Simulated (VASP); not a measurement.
# PtS2 in VASP: settings compared, part 2 of 2

VASP 6.6.1. Earlier steps stand in the parts before.

### 3 Single point, r2SCAN

This run uses another cell than the first one.

POSCAR

```
PtS2
1.0
    3.5380032244      0.0000000000      0.0000000000
   -1.7690016122      3.0640006710      0.0000000000
    0.0000000000      0.0000000000     29.6849614792
Pt S
1 2
Direct
    0.0000000000      0.0000000000      0.3031838194
    0.3333333333      0.6666666667      0.3449445063
    0.6666666667      0.3333333333      0.2614231325
```

INCAR.step1

```
SYSTEM = PtS2
ALGO = Normal
DIPOL = 0.5 0.5 0.303
EDIFF = 1E-4
ENCUT = 520
GGA = PE
IDIPOL = 3
ISMEAR = -1
LASPH = .TRUE.
LCHARG = .FALSE.
LDIPOL = .TRUE.
LREAL = .FALSE.
LWAVE = .TRUE.
NBANDS = 18
NELM = 80
PREC = Accurate
SIGMA = 0.02
```

INCAR.step2

```
SYSTEM = PtS2
ALGO = Normal
DIPOL = 0.5 0.5 0.303
EDIFF = 1E-7
ENCUT = 520
IDIPOL = 3
ISIF = 2
ISMEAR = -1
ISTART = 1
LASPH = .TRUE.
LCHARG = .FALSE.
LDIPOL = .TRUE.
LMIXTAU = .TRUE.
LREAL = .FALSE.
LWAVE = .FALSE.
METAGGA = R2SCAN
NBANDS = 18
NELM = 80
PREC = Accurate
SIGMA = 0.02
```

KPOINTS

```
k-points
0
G
  12 12 1
  0 0 0
```

Potentials or basis: VASP PAW PBE potentials, release 64 (Pt, S).

On the command line:

```bash
cat potpaw_PBE.64/Pt/POTCAR potpaw_PBE.64/S/POTCAR > POTCAR
cp INCAR.step1 INCAR
mpirun -np 1 vasp_std > vasp.out
cp INCAR.step2 INCAR
mpirun -np 1 vasp_std > vasp.out
```

OUTCAR:

```text
SYSTEM = PtS2
   EDIFF = 1E-7
   ENCUT = 520
   ISIF = 2
   ISMEAR = -1
   ISTART = 1
   LASPH = .TRUE.
   LREAL = .FALSE.
   METAGGA = R2SCAN
   NELM = 80
   PREC = Accurate

 ion  position               nearest neighbor table
   1  0.000  0.000  0.303-   3 2.39   2 2.39   3 2.39   2 2.39   3 2.39   2 2.39
   2  0.333  0.667  0.345-   1 2.39   1 2.39   1 2.39
   3  0.667  0.333  0.261-   1 2.39   1 2.39   1 2.39

  LATTYP: Found a hexagonal cell.
 ALAT       =     3.5380032244
 C/A-ratio  =     8.3903149874

  Lattice vectors:

 A1 = (   3.5380032244,   0.0000000000,   0.0000000000)
 A2 = (  -1.7690016122,   3.0640006710,   0.0000000000)
 A3 = (   0.0000000000,   0.0000000000,  29.6849614792)

Analysis of symmetry for initial positions (statically):
=====================================================================
 Subroutine PRICEL returns:
 Original cell was already a primitive cell.

 Routine SETGRP: Setting up the symmetry group for a
 hexagonal supercell.

 Subroutine GETGRP returns: Found 12 space group operations
 (whereof  6 operations were pure point group operations)
 out of a pool of 24 trial point group operations.

The static configuration has the point symmetry C_3v.
 The point group associated with its full space group is D_3d.

Analysis of symmetry for dynamics (positions and initial velocities):
=====================================================================
 Subroutine PRICEL returns:
 Original cell was already a primitive cell.

 Routine SETGRP: Setting up the symmetry group for a
 hexagonal supercell.

 Subroutine GETGRP returns: Found 12 space group operations
 (whereof  6 operations were pure point group operations)
 out of a pool of 24 trial point group operations.

The dynamic configuration has the point symmetry C_3v.
 The point group associated with its full space group is D_3d.

 Subroutine INISYM returns: Found 12 space group operations
[... 117 lines left out ...]
   LORBIT       =      0    0 simple, 1 ext, 2 COOP (PROOUT), +10 PAW based schemes
   METAGGA = R2SCAN    functional components
   LHFCALC =     F    Hartree Fock is set to
   AEXX    =    0.0000 exact exchange contribution
   IVDW    =     0    specifies the selected vdW correction
   LEPSILON=     F    determine dielectric tensor
   LRPA    =     F    only Hartree local field effects (RPA)
 non-spin polarized calculation
  energy-cutoff  :      520.00
  volume of cell :      321.80
 maximum number of plane-waves:      8763
 NGX is ok and might be reduce to    28
   NGX = 13   NGY = 13   NGZ =111

 dipolmoment           0.000000      0.000000      0.000000 electrons x Angstroem

 number of electron      22.0000000 magnetization

 dipolmoment           0.000000      0.000000     -0.000000 electrons x Angstroem

 Free energy of the ion-electron system (eV)
  ---------------------------------------------------
  ext. energy  EPLUGINS =         0.00000000
  ---------------------------------------------------
  free energy    TOTEN  =       -68.82543165 eV

  energy without entropy =      -68.82543165  energy(sigma->0) =      -68.82543165

 E-fermi :  -4.0769     XC(G=0):  -2.2046

 val. band max:       -4.5551822541   @ k =   0.1667   0.1667   0.0000
 cond. band min:      -2.5034437038   @ k =   0.2500   0.0000   0.0000
 fundamental gap:      2.0517385503
 Fermi energy:        -4.0768791150

 k-point     1 :       0.0000    0.0000    0.0000
  band No.  band energies     occupation
      1     -19.1920      2.00000
      2     -16.8934      2.00000
      3     -10.3006      2.00000
      4     -10.3006      2.00000
      5     -10.0226      2.00000
      6      -7.5735      2.00000
[... 376 lines left out ...]
      5      -9.8988      2.00000
      6      -8.1227      2.00000
[... 10 lines left out ...]
     17       5.6789      0.00000
     18       5.7308      0.00000

------------------------ aborting loop because EDIFF is reached ----------------------------------------

 vacuum level on the upper side and lower side of the slab       (xc-potential included)        -0.009        -0.010

  FORCE on cell =-STRESS in cart. coord.  units (eV):
  Direction    XX          YY          ZZ          XY          YZ          ZX
  --------------------------------------------------------------------------------------
  -------------------------------------------------------------------------------------
  Total       -0.0220662     -0.0220662     -0.0400707     -0.0000000      0.0000000      0.0000000
  in kB       -0.1098638     -0.1098638     -0.1995052     -0.0000000      0.0000000      0.0000000
  external PRESSURE =      -0.1397442 kB  Pullay stress =       0.0000000 kB

 VOLUME and BASIS-vectors are now :
 -----------------------------------------------------------------------------
  energy-cutoff  :      520.00
  volume of cell :      321.80
      direct lattice vectors                 reciprocal lattice vectors
     3.538003224  0.000000000  0.000000000     0.282645305  0.163185343  0.000000000
    -1.769001612  3.064000671  0.000000000     0.000000000  0.326370686  0.000000000
     0.000000000  0.000000000 29.684961479     0.000000000  0.000000000  0.033687091

 POSITION                                       TOTAL-FORCE (eV/Angst)
 -----------------------------------------------------------------------------------
      0.00000      0.00000      9.00000         0.000000      0.000000      0.000000
     -0.00000      2.04267     10.23966         0.000000     -0.000000     -0.005554
      1.76900      1.02133      7.76034        -0.000000      0.000000      0.005554
 -----------------------------------------------------------------------------------
    total drift:                                0.000000     -0.000000     -0.000113

  FREE ENERGIE OF THE ION-ELECTRON SYSTEM (eV)
  ---------------------------------------------------
  free  energy   TOTEN  =       -68.8254316506 eV

  energy  without entropy=      -68.8254316506  energy(sigma->0) =      -68.82543165

 vacuum level on the upper side and lower side of the slab         2.075         2.074
```

OUTCAR.step1:

```text
SYSTEM = PtS2
   EDIFF = 1E-4
   ENCUT = 520
   GGA = PE
   ISMEAR = -1
   LASPH = .TRUE.
   LREAL = .FALSE.
   NELM = 80
   PREC = Accurate

[... 622 lines left out ...]
      1.76900      1.02133      7.76034        -0.000000      0.000000     -0.080678
 -----------------------------------------------------------------------------------
    total drift:                                0.000000      0.000000      0.000510

  FREE ENERGIE OF THE ION-ELECTRON SYSTEM (eV)
  ---------------------------------------------------
  free  energy   TOTEN  =       -15.4510407253 eV

  energy  without entropy=      -15.4510407253  energy(sigma->0) =      -15.45104073

 vacuum level on the upper side and lower side of the slab         2.079         2.078
```

It took 7.8 min on 1 thread of Intel Xeon 6975P-C (Granite Rapids), shared host; peak memory 0.52 GiB.

What came out:

| Item | Value |
| --- | --- |
| Free energy | -68.8254 eV |
| Largest force | 0.006 eV/Å |
| Band gap on the k mesh | 2.05 eV (least direct gap 2.21 eV) |

Forces in eV/Å, atoms in the order of the input:
```
Pt   0.000  0.000  0.000
S    0.000  0.000 -0.006
S    0.000  0.000  0.006
```

Levels at points of the mesh, in eV from the valence-band top:
```csv
k point,band 7,band 8,band 9,band 10,band 11,band 12,band 13,band 14,band 15,band 16
"(0.00, 0.00, 0.00)",-3.02,-0.84,-0.68,-0.22,-0.22,3.49,3.49,6.22,6.44,6.74
"(0.50, 0.00, 0.00)",-2.30,-2.22,-2.01,-1.75,-1.45,3.14,3.26,6.00,7.38,9.15
```

Caveat: the PAW data sets were made with another functional, which shifts forces and pressure a little; spin-orbit coupling is left out, which moves the levels of the heavy elements.

### 4 Single point, r2SCAN

This run uses another cell than the first one.

POSCAR is that of step 3.

INCAR.step1

```
SYSTEM = PtS2
PREC = Accurate
ENCUT = 520
ISMEAR = 0
SIGMA = 0.01
LREAL = .False.
LASPH = .True.
NELM = 80
LDIPOL = .True.
IDIPOL = 3
DIPOL = 0.5 0.5 0.303
NBANDS = 18
GGA = PE
ALGO = Normal
EDIFF = 1E-4
LWAVE = .True.
LCHARG = .False.
```

INCAR.step2

```
SYSTEM = PtS2
PREC = Accurate
ENCUT = 520
EDIFF = 1E-7
ISMEAR = 0
SIGMA = 0.01
LREAL = .False.
LASPH = .True.
NELM = 80
ALGO = Normal
ISIF = 2
LWAVE = .False.
LCHARG = .False.
LDIPOL = .True.
IDIPOL = 3
DIPOL = 0.5 0.5 0.303
METAGGA = R2SCAN
LMIXTAU = .True.
NBANDS = 18
ISTART = 1
```

KPOINTS

```
regular mesh
0
Gamma
  12 12 1
  0 0 0
```

On the command line:

```bash
cat potpaw_PBE.64/Pt/POTCAR potpaw_PBE.64/S/POTCAR > POTCAR
cp INCAR.step1 INCAR
mpirun -np 1 vasp_std > vasp.out
cp INCAR.step2 INCAR
mpirun -np 1 vasp_std > vasp.out
```

It took 8 min on 1 thread of Intel Xeon 6975P-C (Granite Rapids), shared host; peak memory 0.51 GiB.

It converged, with:

* Free energy: -68.8254 eV
* Largest force: 0.006 eV/Å
* Band gap on the k mesh: 2.05 eV (least direct gap 2.21 eV)

Forces on the atoms (eV/Å):
```
Pt   0.000  0.000  0.000
S    0.000  0.000 -0.006
S    0.000  0.000  0.006
```

Levels at points of the mesh, in eV from the valence-band top:
| k point | band 7 | band 8 | band 9 | band 10 | band 11 | band 12 | band 13 | band 14 | band 15 | band 16 |
| --- | --- | --- | --- | --- | --- | --- | --- | --- | --- | --- |
| (0.00, 0.00, 0.00) | -3.02 | -0.84 | -0.68 | -0.22 | -0.22 | 3.49 | 3.49 | 6.22 | 6.44 | 6.74 |
| (0.50, 0.00, 0.00) | -2.30 | -2.22 | -2.01 | -1.75 | -1.45 | 3.14 | 3.26 | 6.00 | 7.38 | 9.15 |

Caveat: the PAW data sets were made with another functional, which shifts forces and pressure a little; spin-orbit coupling is left out, which moves the levels of the heavy elements.

### 5 Relaxation of cell and atoms, PBE

This run uses another cell than the first one.

INCAR

```
ALGO     = Normal         # electronic algorithm
DIPOL    = 0.5 0.5 0.500
EDIFF    = 1E-6           # SCF threshold, eV
EDIFFG   = -0.005         # ionic threshold
ENCUT    = 600            # plane-wave cutoff, eV
GGA      = PE             # functional
IBRION   = 2              # ionic algorithm
IDIPOL   = 3            
ISIF     = 3              # what is computed and relaxed
ISMEAR   = -1             # smearing method
LASPH    = True           # aspherical terms in the spheres
LCHARG   = False          # write CHGCAR
LDIPOL   = True         
LREAL    = False          # projectors in reciprocal space
LWAVE    = False          # write WAVECAR
NELM     = 100            # most SCF steps
NSW      = 80             # ionic steps
PREC     = Accurate       # precision mode
SIGMA    = 0.02           # smearing width, eV
```

KPOINTS

```
k-points
0
Gamma
  12 12 1
```

POSCAR

```
PtS2
1.0
    3.6207302000      0.0000000000      0.0000000000
   -1.8103651000      3.1356443334      0.0000000000
    0.0000000000      0.0000000000     18.0000000000
Pt S
1 2
Direct
    0.0000000000      0.0000000000      0.5000000000
    0.3333333333      0.6666666667      0.5817355761
    0.6666666667      0.3333333333      0.4182644239
```

On the command line:

```bash
cat potpaw_PBE.64/Pt/POTCAR potpaw_PBE.64/S/POTCAR > POTCAR
mpirun -np 1 vasp_std > vasp.out
```

Run time: 6.8 min. Hardware: 1 thread of Intel Xeon 6975P-C (Granite Rapids), shared host; peak memory 0.42 GiB.

It converged, with:

* Free energy: -15.4597 eV
* Relaxed cell: a = 3.572 Å, b = 3.572 Å, c = 16.170 Å, α = 90.00°, β = 90.00°, γ = 120.00°
* Space group after relaxing (to 0.1 Å): P-3m1 (No. 164)
* Energy gained by relaxing: 256.8 meV/atom
* Ionic steps: 8
* Largest force after relaxing: 0.005 eV/Å
* Band gap on the k mesh: 1.78 eV (least direct gap 1.92 eV)

Forces in eV/Å, atoms in the order of the input:
```
Pt   0.000  0.000  0.000
S    0.000  0.000 -0.005
S    0.000  0.000  0.005
```

Step by step:
```csv
step,energy change (eV),largest force (eV/Å),pressure (GPa),volume (Å³)
1,0.0000,2.5462,-4.72,204.36
2,0.2852,3.4061,12.43,150.53
3,-0.6760,0.5885,0.17,176.18
4,-0.6778,0.4851,0.46,175.21
5,-0.6778,0.4245,0.62,174.66
6,-0.7531,0.1878,0.27,176.98
7,-0.7705,0.0039,-0.02,178.71
8,-0.7705,0.0049,-0.01,178.64
```

Final structure:
```
CELL_PARAMETERS angstrom
3.57155 0.00000 0.00000
-1.78577 3.09305 0.00000
0.00000 0.00000 16.17048
ATOMIC_POSITIONS crystal
Pt 0.00000 0.00000 0.50000
S 0.33333 0.66667 0.57592
S 0.66667 0.33333 0.42408
```

Levels at points of the mesh, in eV from the valence-band top:
```csv
k point,band 9,band 10,band 11,band 12,band 13,band 14
"(0.00, 0.00, 0.00)",-0.65,-0.28,-0.28,3.20,3.20,5.37
"(0.50, 0.00, 0.00)",-2.01,-1.68,-1.37,2.81,2.99,5.54
```

Caveat: the relaxation moved the vacuum too, so the length across it says nothing of the material; spin-orbit coupling is left out, which moves the levels of the heavy elements.

### 6 Overview

| task | level | cell | cutoff (eV) | smearing | gap on the mesh (eV) | largest force (eV/Å) |
| --- | --- | --- | --- | --- | --- | --- |
| single point | PBE | a = 3.575, b = 3.575, c = 29.685 Å, angles 90.0, 90.0, 120.0°, 3 atoms, atomic positions A | 520 | fermi-dirac 0.02 eV | 1.77 | 0.04 |
| single point | r2SCAN | a = 3.538, b = 3.538, c = 29.685 Å, angles 90.0, 90.0, 120.0°, 3 atoms, atomic positions B | 520 | fermi-dirac 0.02 eV | 2.05 | 0.01 |
| single point | r2SCAN | a = 3.538, b = 3.538, c = 29.685 Å, angles 90.0, 90.0, 120.0°, 3 atoms, atomic positions B | 520 | gaussian 0.01 eV | 2.05 | 0.01 |
| relaxation of cell and atoms | PBE | relaxed from a = 3.621, b = 3.621, c = 18.000 Å, angles 90.0, 90.0, 120.0°, 3 atoms, atomic positions C | 600 | fermi-dirac 0.02 eV | 1.78 | - |

Alike in all rows: potentials or basis VASP PAW PBE potentials, release 64 (Pt, S); no spin polarisation; k mesh 12 × 12 × 1.

Caveats: spin-orbit coupling is left out, which moves the levels of the heavy elements; the PAW data sets were made with another functional, which shifts forces and pressure a little (at least some runs); the relaxation moved the vacuum too, so the length across it says nothing of the material (at least some runs).

Total energies depend on the potentials used, so only differences within one code and one set of settings carry meaning.

Refining the calculation:

There is a fault in the input of one of the VASP runs behind these results (PtS2, PBE, 12×12×1 mesh). ISIF = 3 relaxes the whole cell, including the vector across the vacuum. That length has no physical value to relax to, so the relaxed volume means nothing, and if the vacuum shrinks the periodic images begin to interact. Only the in-plane vectors should relax.

So the calculation was run again with this line in the INCAR, all else as before:

```
LATTICE_CONSTRAINTS = .TRUE. .TRUE. .FALSE.
```

|  | first run | second run |
| --- | --- | --- |
| length of the vector across the vacuum (Å) | 16.170 | 18.000 |
| relaxed length of the first cell vector (Å) | 3.572 | 3.572 |
| relaxed length of the second cell vector (Å) | 3.572 | 3.572 |
| gap on the k mesh (eV) | 1.78 | 1.78 |

The first run's third vector and volume are artefacts of the relaxation. The in-plane vectors agree to 0.002 Å, so those stand.

Both runs used VASP 6.6.1, the later one in a build with local bug fixes that don't change this comparison. The second took 5.8 min on one core of an Intel Xeon 6975P-C, on a shared host.
